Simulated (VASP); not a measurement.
Runs of VASP 6.6.1 on Mg2ZnO3. It takes space group P-3m1 (No. 164, trigonal). The conventional cell has a = 3.033 Å, b = 3.033 Å, c = 7.403 Å, α = 90.00°, β = 90.00°, γ = 120.00°. Within 2.8 Å of Mg (site symmetry 3m) lie 6 O at 2.12 to 2.14 Å. Within 2.9 Å of Zn (site symmetry -3m) lie 6 O at 2.17 Å. Within 2.8 Å of O (site symmetry 3m) lie 3 Mg at 2.12 Å and 3 Zn at 2.17 Å. O (site symmetry -3m) has 6 Mg at 2.14 Å within 2.8 Å. 

| potentials or basis | U | cutoff (eV) | second run | gap on the mesh (eV) | pressure (GPa) | largest force (eV/Å) |
| --- | --- | --- | --- | --- | --- | --- |
| VASP PAW PBE potentials, release 64 (Mg, Zn, O) | Zn d U = 8.0 eV | 520 | - | (c) | (b) | 0.79 |
| VASP PAW PBE potentials, release 64 (Mg_sv, Zn, O) | Zn d U = 6.0 eV | 600 | valence_matched | 3.14 | -11.5 | 0.63 |
| VASP PAW PBE potentials, release 64 (Mg_sv, Zn, O) | Zn d U = 4.0 eV | 600 | valence_matched | 3.05 | -10.0 | 0.45 |
| VASP PAW PBE potentials, release 64 (Mg, Zn, O) | Zn d U = 4.0 eV | 520 | - | 3.04 | -10.2 | 0.40 |
| VASP PAW PBE potentials, release 64 (Mg, Zn, O) | Zn d U = 6.0 eV | 520 | - | (a) | -11.7 | 0.59 |

Alike in all rows: task single point; level PBEsol+D4+U; no spin polarisation; cell as given; k mesh 7 × 7 × 3; smearing gaussian 0.01 eV.

**Question.** Fill in the values left out.

**Answer.** (a) 3.13; (b) -13.3; (c) 3.21.

Caveats: the PAW data sets were made with another functional, which shifts forces and pressure a little; the cutoff is under 1.25 times the usual one of these potentials, so pressure, stress and relaxed cells hold a basis-set (Pulay) error (some runs).

A k mesh can miss the band edges.

The runs don't all hold the same shells in valence.

A closer look at the VASP input:

A setting needs another look in some of the VASP runs behind these results. With these potentials the plane-wave cutoff is too low for an accurate stress. An incomplete basis shows most in the stress, where it acts as a false pressure (Pulay stress), and so also in a relaxed cell. The usual choice for stresses is about 1.3 times the largest ENMAX.

The runs in the next table were repeated with the change shown and all else as before. No other runs are compared here.

| run | change | quantity | first run | second run |
| --- | --- | --- | --- | --- |
| Mg2ZnO3, PBEsol+U+D4, 7×7×3 mesh, Mg_sv, LDAUU 0 4 0 | ENCUT 600 → 650 | pressure (GPa) | -9.99 | -10.24 |
| Mg2ZnO3, PBEsol+U+D4, 7×7×3 mesh, Mg_sv, LDAUU 0 6 0 | ENCUT 600 → 650 | pressure (GPa) | -11.47 | -11.72 |

As far as this setting goes, the second runs' values are the better ones. The other settings and the input cells are as before, and weren't tested. What the text above works out from the first values needs another look.

All runs used VASP 6.6.1, the later ones in a build with local bug fixes that don't change this comparison. The second runs took 40 s to 43 s each on one core of an Intel Xeon, on a shared host.

The runs were launched with:

```sh
mpirun -np 1 vasp_std > vasp.out
```
